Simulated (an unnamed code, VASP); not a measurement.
# WSeS (WSSe monolayer): VASP beside the unnamed code, part 2 of 2

One calculation is typed for both programs; each brings its own data sets and cutoff. How far apart do they land?

VASP 6.6.1 and the unnamed code.

So far: The structure; VASP: G0W0 gap, PBE.

In doubt: GW ran without a cut-off Coulomb interaction for the vacuum, so the values of those runs are not to be relied on.

## Step 3: unnamed code: G0W0 gap, PBE

Level of this step: the unnamed code beside VASP: G0W0 on Kohn-Sham DFT, plane waves, PBE, G0W0 (unnamed code).

The unnamed code runs on its default PAW (the set named soft_2) files.

The same cell, functional and mesh now go to the unnamed code, which takes its cutoff from its data sets.

input.yaml

```yaml
crystal:
  lattice:
    - [3.2525, 0.0, 0.0]
    - [-1.62625, 2.8167476258, 0.0]
    - [0.0, 0.0, 12.5]
  atoms:
    - { symbol: W, position: [0.3333333333, 0.6666666667, 0.5047290993] }
    - { symbol: S, position: [0.6666666667, 0.3333333333, 0.6273877328] }
    - { symbol: Se, position: [0.6666666667, 0.3333333333, 0.3678831679] }
hamiltonian:
  xc: pbe
  pseudopotentials: { kind: paw }
kpoints:
  mp_grid: { grid: [9, 9, 1] }
scf:
  occupations: { method: fixed }
gw:
  n_empty_bands: 211
  ecut_chi: 90.0
  qp_bands: [v2, c2]
  qp_kpoints: band_edges
  screening: { model: contour_deformation }
```

Started as:

```
dft run input.yaml --threads 4 --pin off --max-ram 9216MiB --backend cpu --events-out ev --progress --plain --runs-dir out
```

Numbers of over 12 decimals in the logs are rounded to 6 here.

What it wrote:

```text
Engine: dft, aarch64-unknown-linux-gnu
Pseudopotentials: kind: paw
Pseudopotential: W, paw, valence charge 14, recommended cutoff 420 eV (normal), W.paw
Pseudopotential: S, paw, valence charge 6, recommended cutoff 420 eV (normal), S.paw
Pseudopotential: Se, paw, valence charge 16, recommended cutoff 420 eV (normal), Se.paw
Functional definition: PBE
  parameter kappa = 0.804
  parameter beta = 0.066725
  exchange = pbe_x(kappa = kappa, mu = beta*pi^2/3)
  correlation = pbe_c(beta = beta)
Crystal: 3 atoms, lattice volume = 114.518 Å³
Basis set: ecut = 420 eV, 2285 PW (Γ)
Bands: 22, of which v1, the nominal top of the filled ones, is band 18 counted from 1 (17 counted from 0)
Symmetry: 6 space group operations
Space group: P3m1 (ITA 156), of the structure as read, at distance tolerance 4.9e-5 Å
k-points: 12 of 81 (time reversal used)
Non-local potential: W, projectors of the file, l = 0: 3, l = 1: 2, l = 2: 2, l = 3: 1
Non-local potential: S, projectors of the file, l = 0: 2, l = 1: 2, l = 2: 2
Non-local potential: Se, projectors of the file, l = 0: 2, l = 1: 2, l = 2: 3, l = 3: 1
PAW form: soft (Blöchl's): semilocal exchange-correlation on the pseudo side does not see the compensation charge
PAW one-centre angular grid: W, 590 points (default); XC on 64 Gauss nodes
PAW one-centre angular grid: S, 110 points (default); XC on 64 Gauss nodes
PAW one-centre angular grid: Se, 590 points (default); XC on 64 Gauss nodes
Initial density: superposition of atomic densities (neutral atoms: chi_scale 0, normalization atom), corrected by the library's trained network
Initial wavefunctions: pseudopotential atomic-orbital guess
Functional: x = pbe(κ = 0.804, μ = 0.219515), c = pbe(β = 0.066725)
SCF iter   1: F=—  HF=-16758.013464 eV  |F-HF|=—  |Δ(HF+E_count)|=         —  Δρ=3.59e-3  dr2=9.75e-3  ethr=1.77e-3  ⟨swp⟩=5.3  Hψ=1160  notcnv=0  defer=15
preconditioner: auto → none  [insulator: Δε(μ)=1.698 eV  Ē_g=8.429 eV  n_scr=14 (ndim 8)  ℏωp=14.7 eV  f_vac=0.489  ε∞_Penn≈4.1]
SCF iter   2: F=—  HF=-16758.020421 eV  |F-HF|=—  |Δ(HF+E_count)|=   6.96e-3  Δρ=2.73e-3  dr2=2.27e-2  ethr=2.71e-5  ⟨swp⟩=3.2  Hψ=550  notcnv=0  defer=24
SCF iter   3: F=—  HF=-16758.018982 eV  |F-HF|=—  |Δ(HF+E_count)|=   1.44e-3  Δρ=1.66e-3  dr2=5.66e-3  ethr=2.71e-5  ⟨swp⟩=3.0  Hψ=393  notcnv=0  defer=24
SCF iter   4: F=—  HF=-16758.019924 eV  |F-HF|=—  |Δ(HF+E_count)|=   9.42e-4  Δρ=8.32e-4  dr2=2.76e-3  ethr=1.57e-5  ⟨swp⟩=2.0  Hψ=322  notcnv=0  defer=24
SCF iter   5: F=—  HF=-16758.019747 eV  |F-HF|=—  |Δ(HF+E_count)|=   1.77e-4  Δρ=3.18e-4  dr2=3.57e-5  ethr=7.67e-6  ⟨swp⟩=2.1  Hψ=329  notcnv=0  defer=24
SCF iter   6: F=—  HF=-16758.019838 eV  |F-HF|=—  |Δ(HF+E_count)|=   9.12e-5  Δρ=9.46e-5  dr2=3.71e-6  ethr=9.92e-8  ⟨swp⟩=2.9  Hψ=461  notcnv=0  defer=16
SCF iter   7: F=—  HF=-16758.019846 eV  |F-HF|=—  |Δ(HF+E_count)|=   7.60e-6  Δρ=1.10e-5  dr2=2.93e-7  ethr=1.03e-8  ⟨swp⟩=2.4  Hψ=435  notcnv=0  defer=20
SCF iter   8: F=-16758.019846 eV  HF=-16758.019846 eV  |F-HF|=8.36e-9  |Δ(HF+E_count)|=   5.20e-8  Δρ=3.62e-6  dr2=2.68e-8  ethr=2.78e-10  ⟨swp⟩=7.2  Hψ=1015  notcnv=0
SCF 1 converged in 8 iterations: F = -16758.019846 eV  dr2 = 2.68e-8
  greatest PAW one-centre occupation: 1.000 electrons in one spin orbital (limit 2), on the Se atom at site 2 (counted from 0), in its partial waves of l = 2
NSCF: frozen V_eff on 12 k-points
G₀W₀ screening: q 1/12
G₀W₀ screening: q 2/12 (q-point 7)
G₀W₀ screening: q 3/12 (q-point 8)
G₀W₀ screening: q 4/12 (q-point 11)
G₀W₀ screening: q 5/12 (q-point 2)
G₀W₀ screening: q 6/12 (q-point 3)
G₀W₀ screening: q 7/12 (q-point 4)
G₀W₀ screening: q 8/12 (q-point 5)
G₀W₀ screening: q 9/12 (q-point 6)
G₀W₀ screening: q 10/12 (q-point 9)
G₀W₀ screening: q 11/12 (q-point 10)
G₀W₀ screening: q 12/12
G₀W₀ self-energy: k 1/11
G₀W₀ self-energy: k 2/11
G₀W₀ self-energy: k 3/11
G₀W₀ self-energy: k 4/11
G₀W₀ self-energy: k 5/11
G₀W₀ self-energy: k 6/11
G₀W₀ self-energy: k 7/11
G₀W₀ self-energy: k 8/11
G₀W₀ self-energy: k 9/11
G₀W₀ self-energy: k 10/11
G₀W₀ self-energy: k 11/11
NSCF: frozen V_eff on 1 k-points
NSCF: frozen V_eff on 1 k-points
[...]
SCF converged after 8 iterations
Free energy (F): -16758.019846 eV
Harris-Foulkes:  -16758.019846 eV  (|F-HF|=8.36e-9)
Internal energy: -16758.019846 eV  (E = F + TS)
E sigma→0 (E₀):  -16758.019846 eV
Fermi energy:    3.200653 eV
--- Per-component energies (eV) ---
  E_band       = -831.746146
  E_kinetic    = 676.488166
  E_local      = -14100.222187  (includes V_loc(G=0)·N_el)
  E_nonlocal   = -566.413699
  E_hartree    = 6747.418451
  E_xc         = -468.710251
  E_vxc        = -425.032043  (∫ρ·V_xc dr)
  E_paw        = -11074.248697  (= ΣΔE_a)
  E_vpaw       = 88.583707  (= ΣTr[D̂ρ^β])
  E_aug_tail   = -0.000668  (compensation charges beyond the density's cutoff)
  E_ewald      = 2027.669038
  E_smearing   = -0.000000  (= −TS)
  E_closure    = -0.000000  (closes the sum)
  Σ components = -16758.019846   (vs F -16758.019846, Δ=0.00e0)
--- Band table (eV; the first three rows and the last of 12) ---
  k-point 0: bands = [... 14 lower, 1.0140, 1.9221, 1.9221, 3.1481, 6.1073, 6.1073, 6.3505, 6.3505]
  k-point 1: bands = [... 14 lower, 0.6935, 1.6811, 1.9044, 3.0516, 5.7303, 5.9471, 6.1072, 6.4733]
  k-point 2: bands = [... 14 lower, 0.6749, 1.5128, 1.6131, 2.5708, 5.2677, 5.7595, 6.1311, 7.0824]
  k-point 11: bands = [... 14 lower, -0.5826, -0.0307, 0.9002, 3.2007, 4.8898, 6.3207, 6.9596, 8.3910]
--- G₀W₀: contour deformation, 7 samples at zero and on the imaginary axis and 1 off it, 81 q-points, 211 empty bands' worth ---
  eigenvalues of the whole cell's RPA ε∞ on this k-mesh (on a slab, of 1 + 4πα/V) = 1.6994, 7.6931, 7.6931; static W/v taken at q = 0 is 0.761827
  gw.qp_kpoints: band_edges: 11 of 12 stored k-points solved, in 1 pass; an edge of the gap read off the rows below is read off those points alone
    valence top: of the k-points left out ik 7 came nearest to being solved in a further pass, in band 18 (counted from 1, as in the quasiparticle table): it holds the edge there only if its correction is more favourable than any solved in that band by at least 0.679 eV; those differ by 0.152 eV
    conduction bottom: of the k-points left out ik 7 came nearest to being solved in a further pass, in band 19 (counted from 1, as in the quasiparticle table): it holds the edge there only if its correction is more favourable than any solved in that band by at least 0.538 eV; those differ by 0.133 eV
    ik  band        ε_KS         Σx   Σc(E_QP)       V_xc       Z   E_QP_lin       E_QP  E_QP is
     0    17      1.9221   -19.9904     1.4041   -18.3561  0.7373     1.6907     1.6919  root
     0    18      3.1481   -18.0883     0.8369   -17.0273  0.7359     2.9231     2.9240  root
     0    19      6.1073   -13.8025    -3.9856   -18.3257  0.7344     6.6525     6.6449  root
     0    20      6.1073   -13.8025    -3.9856   -18.3257  0.7344     6.6525     6.6449  root
     1    17      1.9044   -18.6281     1.7664   -16.4851  0.7407     1.5244     1.5278  root
     1    18      3.0516   -18.4590     0.9143   -17.3342  0.7344     2.8402     2.8410  root
     1    19      5.7303   -13.0614    -3.7070   -17.1998  0.7412     6.1665     6.1617  root
     1    20      5.9471   -13.5508    -3.9951   -18.0665  0.7398     6.4744     6.4677  root
     2    17      1.6131   -17.9053     2.1587   -15.2723  0.7352     1.1323     1.1389  root
     2    18      2.5708   -18.7764     1.1587   -17.4118  0.7291     2.3640     2.3649  root
     2    19      5.2677   -12.8548    -3.6552   -16.9158  0.7442     5.6772     5.6734  root
     2    20      5.7595   -14.4064    -3.8115   -18.6836  0.7297     6.2309     6.2251  root
     3    17      1.8788   -19.1698     1.8367   -16.9988  0.7358     1.5418     1.5445  root
     3    18      2.0896   -18.3815     1.3994   -16.7406  0.7246     1.8465     1.8480  root
     3    19      5.5085   -13.5589    -3.9391   -17.9327  0.7349     5.9482     5.9433  root
     3    20      5.6323   -15.3282    -4.0248   -19.8508  0.7275     6.1366     6.1300  root
     4    17      2.1399   -18.6841     1.8513   -16.4645  0.7415     1.7685     1.7716  root
     4    18      2.2325   -17.8534     1.4089   -16.1378  0.7339     1.9234     1.9257  root
     4    19      5.7752   -16.3848    -4.3561   -21.2756  0.7200     6.3182     6.3098  root
     4    20      6.0199   -14.6559    -4.3877   -19.5111  0.7183     6.4947     6.4873  root
     5    17      1.9754   -18.3791     1.8621   -16.0998  0.7417     1.5541     1.5581  root
     5    18      2.7825   -18.8776     1.0922   -17.5837  0.7312     2.5799     2.5807  root
     5    19      5.2773   -12.9193    -3.5916   -16.9234  0.7454     5.6937     5.6898  root
     5    20      5.8072   -13.9911    -3.8669   -18.3301  0.7327     6.2852     6.2793  root
[...]
10    17      1.1125   -19.1601     2.5318   -16.1990  0.7160     0.6767     0.6832  root
    10    18      2.8743   -18.5046     0.7269   -17.5922  0.7373     2.6882     2.6888  root
    10    19      5.3442   -15.6375    -3.7663   -19.8674  0.7306     5.8130     5.8079  root
    10    20      6.3947   -14.1548    -4.4331   -19.0809  0.7232     6.8974     6.8876  root
    11    17      0.9002   -19.6207     2.6332   -16.5813  0.7056     0.4885     0.4941  root
    11    18      3.2007   -18.5089     0.3913   -17.9632  0.7403     3.0458     3.0462  root
    11    19      4.8898   -15.7692    -3.4805   -19.7119  0.7377     5.3562     5.3521  root
    11    20      6.3207   -12.4831    -4.2203   -17.2047  0.7392     6.8289     6.8219  root
```

Wall time 3 min (4 threads of Arm Neoverse N1, shared host); peak memory 1.1 GiB.

The column dr2 measures how far the density is from self-consistency, as an energy; F and HF (Harris–Foulkes) agree once it is small.

## Step 4: Comparison

Known differences besides the potentials themselves: the two programs' PAW sets differ in cores and partial waves; the data sets hold 36 valence electrons in the unnamed code (default PAW (the set named soft_2) files) and 26 in VASP; the cutoff is 420 eV in the unnamed code and 340 eV in VASP; the unnamed code integrates over frequency by contour deformation, VASP on a grid of NOMEGA points. Total energies have different zeros and are not compared.

Both answers:

| quantity | unnamed code | VASP | difference |
| --- | --- | --- | --- |
| G0W0 gap on the mesh (eV) | 2.31 | 2.53 | -0.22 |
| PBE gap under it (eV) | 1.69 | 1.69 | 0.00 |

VASP's log warns that its frequency grid doesn't suit quasiparticle energies on this mesh.

## Step 5: Other set-ups

Further runs change the set-up of one program: the unnamed code's method, potentials or start, or VASP's data sets, cutoff or form of LDA. The table gives the unnamed code less VASP for each quantity, since a change that brings one quantity closer may part another.

| run | G0W0 gap on the mesh (eV) | PBE gap under it (eV) |
| --- | --- | --- |
| as above | -0.22 | 0.0031 |
| unnamed code's larger PAW set (cutoff 880 eV) | -0.21 | 0.0037 |
| norm-conserving potentials (cutoff 1170 eV) | -0.22 | 0.0016 |

Wall times of the further runs, in the table's order: the unnamed code 7.5 min and the unnamed code 7.5 min, on 4 threads of Arm Neoverse N1, shared host.

## Step 6: Outcome

```json
{
 "difference in G0W0 gap on the mesh (G0W0 gap, PBE)": "-0.22 eV"
}
```

The difference in G0W0 gap on the mesh is -0.22 eV (G0W0 gap, PBE), beyond the 0.15 eV picked in this series as the mark of a large difference. G0W0 gap, PBE, norm-conserving potentials (cutoff 1170 eV): the difference in PBE gap under it goes from 0.0031 to 0.0016 eV. Such differences can come from data sets, numerical settings and the points named under the comparisons, not from the functional's error against experiment.

## Correction: the frequency grid was too coarse

The run discussed here is shown in an earlier part, not in this one.

The log of VASP's G0W0 run flags a fault:

```text
 -----------------------------------------------------------------------------
|                                                                             |
|           W    W    AA    RRRRR   N    N  II  N    N   GGGG   !!!           |
|           W    W   A  A   R    R  NN   N  II  NN   N  G    G  !!!           |
|           W    W  A    A  R    R  N N  N  II  N N  N  G       !!!           |
|           W WW W  AAAAAA  RRRRR   N  N N  II  N  N N  G  GGG   !            |
|           WW  WW  A    A  R   R   N   NN  II  N   NN  G    G                |
|           W    W  A    A  R    R  N    N  II  N    N   GGGG   !!!           |
|                                                                             |
|     Automatic setting of frequency mesh for GW failed. Frequency mesh       |
|     properly not suitable for determining QP energies. Consider             |
|     increasing number of kpoints.                                           |
|                                                                             |
 -----------------------------------------------------------------------------
```

The input set NOMEGA = 48 and nothing else about the grid, which reaches 176 eV with a spacing of 0.95 eV near 10 eV. Its first step, 1.07 eV, is too large beside a starting gap of 1.69 eV. The warning suggests more k points, but the grid itself can be refined on the same mesh. A coarse grid also brings a wide broadening, because the default CSHIFT goes as OMEGAMAX/NOMEGA, and that shifts the quasiparticle levels.

The cure is more frequencies, with the end of the grid's dense part (OMEGAMAX) set by hand. CSHIFT is fixed as well, or the broadening would change with every grid. After a fresh ground state and empty bands, the GW step runs with these changes:

```diff
-NOMEGA = 48
+NOMEGA = 384
+MAXMEM = 1400
+OMEGAMAX = 30
+CSHIFT = 0.2
```

MAXMEM only caps each rank's memory. The series that tests it:

| run | NOMEGA | OMEGAMAX (eV) | CSHIFT (eV) | spacing near 10 eV (eV) | grid warning | gap (eV) |
| --- | --- | --- | --- | --- | --- | --- |
| first run | 48 | default | default | 0.95 | yes | 2.527 |
| the same again | 48 | default | default | 0.95 | yes | 2.528 |
| test | 192 | 30 | 0.4 | 0.29 | no | 2.354 |
| test | 192 | 30 | 0.2 | 0.29 | no | 2.351 |
| rerun | 384 | 30 | 0.2 | 0.15 | no | 2.346 |

Doubling the grid from 192 to 384 points moves the gap by 5 meV, and the warning is gone. Halving the broadening from 0.4 to 0.2 eV moves it by 3 meV. That leaves about 0.02 eV of doubt from the frequency integration. The first run was on 8 MPI ranks of AMD EPYC 7R43 (Zen 3), shared host. The new runs used another build of VASP 6.6.1, on 8 MPI ranks of AMD EPYC (Zen 3) in a virtual machine, shared host.

The quasiparticle gap on this mesh is 2.35 eV, not 2.53 eV: the first grid put it 0.18 eV (8 %) too high. The GW correction to the starting gap is +0.66 eV in place of +0.84 eV. Any other number that rests on VASP's first quasiparticle levels is still that of the coarse grid. The reruns keep the bands, response cutoff and k mesh of the first, so they say nothing about convergence in those.

Beside the unnamed code, whose run is unchanged:

| quantity (eV) | unnamed code | VASP, first | VASP, rerun | difference, first | difference, rerun |
| --- | --- | --- | --- | --- | --- |
| G0W0 gap | 2.31 | 2.53 | 2.35 | -0.22 | -0.04 |

The two programs' G0W0 gaps were 0.22 eV apart, and now are 0.04 eV apart. Most of the first difference came from VASP's frequency grid.

[Lines on the potential files, build, host, timing and source positions are cut from VASP's logs without a mark.]

[Logs are printed without paths, hosts, clocks, repeated set-up lines and the standing remarks that a program may print on its own settings, such as how far it seeks lower states.]

[Hosts, paths, dates, database ids (printed as entryN), source tags and the programs' standing remarks are cut or masked in the printed files.]
